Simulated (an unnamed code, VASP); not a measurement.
**WSe2 (WSe2 monolayer): VASP beside the unnamed code**

One calculation is typed for both programs; each brings its own data sets and cutoff. How far apart do they land?

Calculated with the unnamed code; plane waves, with VASP 6.6.1 beside it; G0W0 gap at PBE.

In doubt: GW ran without a cut-off Coulomb interaction for the vacuum, so the values of those runs are not to be relied on.

## Step 1: Starting point

The cell holds 3 atoms: 1 W and 2 Se. Its edges and angles: a = 3.320 Å, b = 3.320 Å, c = 23.000 Å, α = 90.0°, β = 90.0°, γ = 120.0°. Vacuum lies along c.

## Step 2: VASP: G0W0 gap, PBE

Quasiparticle shifts depend on high empty states and on the cores, so they are the hardest test of two PAW sets.

Lines of VASP's logs that name or quote its potential files are left out.

The run reads the wave functions of an earlier VASP run, which isn't shown here.

File INCAR:

```
SYSTEM = WSe2
PREC = Accurate
ENCUT = 340
ISMEAR = 0
SIGMA = 0.01
LREAL = .FALSE.
GGA = PE
NBANDS = 432
LASPH = .TRUE.
ALGO = EVGW0
NELMGW = 1
ENCUTGW = 90
NOMEGA = 48
PRECFOCK = Fast
NBANDSGW = 24
LWAVE = .FALSE.
LCHARG = .FALSE.
```

File POSCAR:

```
WSe2
1.0
    3.3200000000      0.0000000000      0.0000000000
   -1.6600000000      2.8752043406      0.0000000000
    0.0000000000      0.0000000000     23.0000000000
W Se
1 2
Direct
    0.3333333333      0.6666666667      0.5000000000
    0.6666666667      0.3333333333      0.5728477066
    0.6666666667      0.3333333333      0.4271522934
```

File KPOINTS:

```
Automatic mesh
0
Gamma
9 9 1
0 0 0
```

Potentials, in the order of the species: W_sv_GW and Se_GW (PBE family, release 64).

Command:

```console
mpirun -np 8 vasp_std
```

Numbers of over 12 decimals in the logs are rounded to 6 here.

The log of the run:

```text
[banner, memory and clock lines left out]
running    8 mpi-ranks, on    1 nodes
 distrk:  each k-point on    8 cores,    1 groups
 distr:  one band on    1 cores,    8 groups

 POSCAR found type information on POSCAR W Se
 POSCAR found :  2 types and       3 ions
|                                                                             |
|           W    W    AA    RRRRR   N    N  II  N    N   GGGG   !!!           |
|           W    W   A  A   R    R  NN   N  II  NN   N  G    G  !!!           |
|           W    W  A    A  R    R  N N  N  II  N N  N  G       !!!           |
|           W WW W  AAAAAA  RRRRR   N  N N  II  N  N N  G  GGG   !            |
|           WW  WW  A    A  R   R   N   NN  II  N   NN  G    G                |
|           W    W  A    A  R    R  N    N  II  N    N   GGGG   !!!           |
|                                                                             |
|     For optimal performance we recommend to set                             |
|       NCORE = 2 up to number-of-cores-per-socket                            |
|     NCORE specifies how many cores store one orbital (NPAR=cpu/NCORE).      |
|     This setting can greatly improve the performance of VASP for DFT.       |
|     The default, NCORE=1 might be grossly inefficient on modern             |
|     multi-core architectures or massively parallel machines. Do your [...]  |
|     Unfortunately you need to use the default for GW and RPA                |
|     calculations (for HF NCORE is supported but not extensively tested      |
|     yet).                                                                   |
|                                                                             |

|                                                                             |
|           W    W    AA    RRRRR   N    N  II  N    N   GGGG   !!!           |
|           W    W   A  A   R    R  NN   N  II  NN   N  G    G  !!!           |
|           W    W  A    A  R    R  N N  N  II  N N  N  G       !!!           |
|           W WW W  AAAAAA  RRRRR   N  N N  II  N  N N  G  GGG   !            |
|           WW  WW  A    A  R   R   N   NN  II  N   NN  G    G                |
|           W    W  A    A  R    R  N    N  II  N    N   GGGG   !!!           |
|                                                                             |
|     The default for ENCUTGWSOFT is different in this version of VASP.       |
|     please manually set ENCUTGWSOFT =90 in the INCAR file.                  |
|                                                                             |

 LDA part: xc-table for (Slater+PW92), standard interpolation
 found WAVECAR, reading the header
 POSCAR, INCAR and KPOINTS ok, starting setup
 FFT: planning ... GRIDC
 FFT: planning ... GRID_SOFT
 FFT: planning ... GRID
 reading WAVECAR
 the WAVECAR file was read successfully
 initial charge from wavefunction

 The Fermi energy was updated, please check that it is located mid-gap
 values below the HOMO (VB) or above the LUMO (CB) will cause erroneous energies
 E-fermi :  -1.1772

 calculate exact exchange contribution
 the WAVEDER file was read successfully
|                                                                             |
|           W    W    AA    RRRRR   N    N  II  N    N   GGGG   !!!           |
|           W    W   A  A   R    R  NN   N  II  NN   N  G    G  !!!           |
|           W    W  A    A  R    R  N N  N  II  N N  N  G       !!!           |
|           W WW W  AAAAAA  RRRRR   N  N N  II  N  N N  G  GGG   !            |
|           WW  WW  A    A  R   R   N   NN  II  N   NN  G    G                |
|           W    W  A    A  R    R  N    N  II  N    N   GGGG   !!!           |
|                                                                             |
|     Automatic setting of frequency mesh for GW failed. Frequency mesh       |
|     properly not suitable for determining QP energies. Consider             |
|     increasing number of kpoints.                                           |
|                                                                             |

energies w=
    0.000    0.000    1.072    0.000    2.140    0.000    3.201    0.000
    4.249    0.000    5.283    0.000    6.301    0.000    7.302    0.000
    8.284    0.000    9.249    0.000   10.197    0.000   11.129    0.000
   12.047    0.000   12.955    0.000   13.853    0.000   14.745    0.000
   15.635    0.000   16.525    0.000   17.418    0.000   18.319    0.000
   19.233    0.000   20.162    0.000   21.113    0.000   22.091    0.000
   23.101    0.000   24.151    0.000   25.249    0.000   26.404    0.000
   27.626    0.000   28.928    0.000   30.325    0.000   31.836    0.000
   33.482    0.000   35.291    0.000   37.297    0.000   39.543    0.000
   42.087    0.000   45.000    0.000   48.383    0.000   52.369    0.000
   57.146    0.000   62.988    0.000   70.302    0.000   79.731    0.000
   92.344    0.000  110.060    0.000  136.710    0.000  181.190    0.000
 responsefunction array rank=     456
 LDA part: xc-table for (Slater+PW92), standard interpolation

 allocating   6 responsefunctions rank=   456
 shmem allocating  48 responsefunctions rank=   456
 response function shared by NCSHMEM nodes    1
 Doing            6  frequencies on each core in blocks of           48
NQ=   1    0.0000    0.0000    0.0000,
|.........|.........|.........|.........|.........|.........|.........|.........
 performed       1131000 updates of chi_q(r,r)
 total number of BLAS operations       1824.48 Gflops
NQ=   2    0.1111    0.0000    0.0000,
|.........|.........|.........|.........|.........|.........|.........|.........
 performed       3133000 updates of chi_q(r,r)
 total number of BLAS operations       5140.46 Gflops
NQ=   3    0.2222    0.0000    0.0000,
|.........|.........|.........|.........|.........|.........|.........|.........
 performed       5135000 updates of chi_q(r,r)
 total number of BLAS operations       8199.26 Gflops
NQ=   4    0.3333    0.0000    0.0000,
|.........|.........|.........|.........|.........|.........|.........|.........
 performed       7137000 updates of chi_q(r,r)
 total number of BLAS operations      11051.68 Gflops
NQ=   5    0.4444    0.0000    0.0000,
|.........|.........|.........|.........|.........|.........|.........|.........
 performed       9139000 updates of chi_q(r,r)
 total number of BLAS operations      13744.18 Gflops
NQ=   6    0.1111    0.1111    0.0000,
|.........|.........|.........|.........|.........|.........|.........|.........
 performed      11327000 updates of chi_q(r,r)
 total number of BLAS operations      17149.59 Gflops
NQ=   7    0.2222    0.1111    0.0000,
|.........|.........|.........|.........|.........|.........|.........|.........
 performed      13889000 updates of chi_q(r,r)
 total number of BLAS operations      20782.36 Gflops
NQ=   8    0.3333    0.1111    0.0000,
|.........|.........|.........|.........|.........|.........|.........|.........
 performed      16451000 updates of chi_q(r,r)
 total number of BLAS operations      24415.14 Gflops
NQ=   9    0.4444    0.1111    0.0000,
|.........|.........|.........|.........|.........|.........|.........|.........
 performed      18639000 updates of chi_q(r,r)
 total number of BLAS operations      27445.39 Gflops
NQ=  10    0.2222    0.2222    0.0000,
|.........|.........|.........|.........|.........|.........|.........|.........
 performed      20827000 updates of chi_q(r,r)
 total number of BLAS operations      30548.93 Gflops
NQ=  11    0.3333    0.2222    0.0000,
|.........|.........|.........|.........|.........|.........|.........|.........
 performed      23389000 updates of chi_q(r,r)
 total number of BLAS operations      34251.06 Gflops
NQ=  12    0.3333    0.3333    0.0000,
|.........|.........|.........|.........|.........|.........|.........|.........
 performed      24748000 updates of chi_q(r,r)
 total number of BLAS operations      36224.57 Gflops
 resolving degeneracies of screened two electron integrals

 calculate QP shifts <psi_nk| G(iteration)W_0 |psi_nk>: iteration 1
 entering main loop
```

Parts of OUTCAR (step 2):

```text
ion  position               nearest neighbor table
   1  0.333  0.667  0.500-   2 2.55   3 2.55   2 2.55   3 2.55   2 2.55   3 2.55
   2  0.667  0.333  0.573-   1 2.55   1 2.55   1 2.55
   3  0.667  0.333  0.427-   1 2.55   1 2.55   1 2.55

  LATTYP: Found a hexagonal cell.
 ALAT       =     3.3200000000
 C/A-ratio  =     6.9277108434

 Subroutine GETGRP returns: Found 12 space group operations
 (whereof 12 operations were pure point group operations)

The static configuration has the point symmetry D_3h.

 Found     12 irreducible k-points:

   k-points           NKPTS =     12   k-points in BZ     NKDIM =     81   number of bands    NBANDS=    432

   dimension x,y,z NGX =    20 NGY =   20 NGZ =  140
   dimension x,y,z NGXF=    40 NGYF=   40 NGZF=  280

   ENCUT  =  340.0 eV  24.99 Ry    5.00 a.u.   4.99  4.99 34.58*2*pi/ulx,y,z

   NELECT =      26.0000    total number of electrons

  energy-cutoff  :      340.00
  volume of cell :      219.55
      direct lattice vectors                 reciprocal lattice vectors
     3.320000000  0.000000000  0.000000000     0.301204819  0.173900683  0.000000000
    -1.660000000  2.875204341  0.000000000     0.000000000  0.347801367  0.000000000
     0.000000000  0.000000000 23.000000000     0.000000000  0.000000000  0.043478261

 k-points in reciprocal lattice and weights: Automatic mesh
   0.00000000  0.00000000  0.00000000       0.012
   0.11111111  0.00000000  0.00000000       0.074
   0.22222222  0.00000000  0.00000000       0.074
   0.33333333  0.00000000  0.00000000       0.074
   0.44444444  0.00000000  0.00000000       0.074
   0.11111111  0.11111111  0.00000000       0.074
   0.22222222  0.11111111  0.00000000       0.148
   0.33333333  0.11111111  0.00000000       0.148
   0.44444444  0.11111111  0.00000000       0.074
   0.22222222  0.22222222  0.00000000       0.074
   0.33333333  0.22222222  0.00000000       0.148
   0.33333333  0.33333333  0.00000000       0.025

 E-fermi :  -1.1772

 QP shifts <psi_nk| G(iteration)W_0 |psi_nk>: iteration 1
 for sc-GW calculations column KS-energies equals QP-energies in previous step
 and V_xc(KS)=  KS-energies - (<T + V_ion + V_H > + <T+V_H+V_ion>^1  + <V_x>^1)
 k-point   1 :       0.0000    0.0000    0.0000
  band No.  KS-energies  QP-energies   sigma(KS)   V_xc(KS)     V^pw_x(r,r')   Z            occupation Imag(sigma)
    ...
     10      -4.0840      -4.9780     -12.3439     -11.1946     -14.1286       0.7779       2.0000       0.3932
     11      -3.1903      -3.6415     -15.2021     -14.6162     -16.1820       0.7701       2.0000       0.2667
     12      -3.1903      -3.6415     -15.2021     -14.6162     -16.1820       0.7701       2.0000       0.2667
     13      -2.2587      -2.6798     -14.2841     -13.7371     -14.8051       0.7698       2.0000       0.2195
     14       0.9536       1.7310     -13.0290     -14.0287      -9.7041       0.7776       0.0000      -0.3572
     15       0.9536       1.7310     -13.0290     -14.0287      -9.7041       0.7776       0.0000      -0.3572
     16       1.1262       1.8799     -13.0361     -14.0090      -9.7063       0.7747       0.0000      -0.4038
     17       1.1262       1.8799     -13.0361     -14.0090      -9.7063       0.7747       0.0000      -0.4038
    ...

 k-point   2 :       0.1111    0.0000    0.0000
  band No.  KS-energies  QP-energies   sigma(KS)   V_xc(KS)     V^pw_x(r,r')   Z            occupation Imag(sigma)
    ...
     10      -4.1277      -4.6618     -14.8459     -14.1473     -16.4774       0.7646       2.0000       0.3894
     11      -3.4809      -3.9652     -15.0569     -14.4275     -16.1877       0.7693       2.0000       0.2920
     12      -3.1462      -3.7804     -13.8185     -13.0020     -15.0750       0.7768       2.0000       0.2896
     13      -2.3304      -2.7369     -14.4997     -13.9707     -15.0656       0.7685       2.0000       0.2252
     14       0.4853       1.1742     -12.2466     -13.1290      -9.0652       0.7808       0.0000      -0.3525
     15       0.6170       1.4033     -12.9424     -13.9490      -9.6114       0.7811       0.0000      -0.3392
     16       0.9052       1.6433     -13.0973     -14.0506      -9.8261       0.7742       0.0000      -0.3840
     17       1.2524       2.0705     -13.2258     -14.2808      -9.7484       0.7754       0.0000      -0.3890
    ...

 k-point   3 :       0.2222    0.0000    0.0000
  band No.  KS-energies  QP-energies   sigma(KS)   V_xc(KS)     V^pw_x(r,r')   Z            occupation Imag(sigma)
    ...
     10      -4.0690      -4.6137     -14.8440     -14.1334     -16.2969       0.7666       2.0000       0.3459
     11      -3.6874      -4.2345     -14.6564     -13.9446     -16.1180       0.7686       2.0000       0.3454
     12      -3.4766      -4.2457     -12.9646     -11.9750     -14.5303       0.7771       2.0000       0.3367
     13      -2.7224      -3.1305     -14.6673     -14.1353     -15.4123       0.7671       2.0000       0.2575
     14      -0.0063       0.6487     -12.3155     -13.1563      -9.1697       0.7790       0.0000      -0.3307
     15       0.4990       1.2317     -13.4533     -14.4024     -10.2157       0.7720       0.0000      -0.3576
     16       0.6607       1.4576     -12.8502     -13.8673      -9.4120       0.7835       0.0000      -0.3507
     17       1.8103       2.6991     -13.5109     -14.6595      -9.7558       0.7739       0.0000      -0.4521
    ...

 k-point   4 :       0.3333    0.0000    0.0000
  band No.  KS-energies  QP-energies   sigma(KS)   V_xc(KS)     V^pw_x(r,r')   Z            occupation Imag(sigma)
    ...
     10      -4.5930      -5.1859     -14.7082     -13.9331     -16.4635       0.7651       2.0000       0.3995
     11      -3.8689      -4.6415     -13.2664     -12.2656     -15.0038       0.7720       2.0000       0.3786
     12      -3.2034      -3.7875     -14.2114     -13.4552     -15.5479       0.7724       2.0000       0.3054
     13      -3.1467      -3.6140     -14.2861     -13.6771     -15.2093       0.7673       2.0000       0.2934
     14       0.1918       0.9078     -13.1567     -14.0842      -9.7716       0.7721       0.0000      -0.3645
     15       0.2987       1.0817     -14.2935     -15.3154     -10.8741       0.7663       0.0000      -0.3661
     16       1.2361       2.0257     -12.4785     -13.4848      -8.8389       0.7847       0.0000      -0.3908
     17       2.2157       3.1496     -13.6181     -14.8231      -9.6850       0.7750       0.0000      -0.4989
    ...

[... 4 further parts left out ...]
```

This run has no spin polarisation, so a moment on W, if there is one, isn't seen.

## A fault in the set-up: too few frequencies

Before these numbers are used, one warning in the log of VASP's run of step 2 needs an answer:

```text
 -----------------------------------------------------------------------------
|                                                                             |
|           W    W    AA    RRRRR   N    N  II  N    N   GGGG   !!!           |
|           W    W   A  A   R    R  NN   N  II  NN   N  G    G  !!!           |
|           W    W  A    A  R    R  N N  N  II  N N  N  G       !!!           |
|           W WW W  AAAAAA  RRRRR   N  N N  II  N  N N  G  GGG   !            |
|           WW  WW  A    A  R   R   N   NN  II  N   NN  G    G                |
|           W    W  A    A  R    R  N    N  II  N    N   GGGG   !!!           |
|                                                                             |
|     Automatic setting of frequency mesh for GW failed. Frequency mesh       |
|     properly not suitable for determining QP energies. Consider             |
|     increasing number of kpoints.                                           |
|                                                                             |
 -----------------------------------------------------------------------------
```

The input set NOMEGA = 48 and nothing else about the grid, which reaches 181 eV with a spacing of 0.95 eV near 10 eV. Its first step, 1.07 eV, is too large beside a starting gap of 1.54 eV. The warning suggests more k points, but the grid itself can be refined on the same mesh. A coarse grid also brings a wide broadening, because the default CSHIFT goes as OMEGAMAX/NOMEGA, and that shifts the quasiparticle levels.

The rerun takes more frequencies, sets the end of the grid's dense part (OMEGAMAX), and fixes CSHIFT so that grid and broadening can be tested one at a time. After a fresh ground state and empty bands, the GW step runs with these changes:

```diff
-NOMEGA = 48
+NOMEGA = 384
+MAXMEM = 1400
+OMEGAMAX = 30
+CSHIFT = 0.2
```

MAXMEM only caps each rank's memory. The series that tests it:

| run | NOMEGA | OMEGAMAX (eV) | CSHIFT (eV) | spacing near 10 eV (eV) | grid warning | gap (eV) |
| --- | --- | --- | --- | --- | --- | --- |
| first run | 48 | default | default | 0.95 | yes | 2.568 |
| the same again | 48 | default | default | 0.95 | yes | 2.568 |
| test | 192 | 30 | 0.4 | 0.29 | no | 2.334 |
| test | 192 | 30 | 0.2 | 0.29 | no | 2.322 |
| rerun | 384 | 30 | 0.2 | 0.15 | no | 2.317 |

Doubling the grid from 192 to 384 points moves the gap by 5 meV, and the warning is gone. Halving the broadening from 0.4 to 0.2 eV moves it by 12 meV. The rerun is thus converged in the frequency integration to about 0.02 eV. The first run was on 8 MPI ranks of AMD EPYC 9R45 (Zen 5), shared host. The new runs used another build of VASP 6.6.1, on 16 MPI ranks of AMD EPYC (Zen 4) in a virtual machine, shared host.

The quasiparticle gap on this mesh is 2.32 eV, not 2.57 eV: the first grid put it 0.25 eV (11 %) too high. Any other number that rests on VASP's first quasiparticle levels is still that of the coarse grid. Convergence in the bands, the response cutoff and the k mesh is a separate matter, which this test doesn't settle.

[end of part 1 of 2]

[Lines on the potential files, build, host, timing and source positions are cut from VASP's logs without a mark.]

[Logs are printed without paths, hosts, clocks, repeated set-up lines and the standing remarks that a program may print on its own settings, such as how far it seeks lower states.]

[Hosts, paths, dates, database ids (printed as entryN), source tags and the programs' standing remarks are cut or masked in the printed files.]
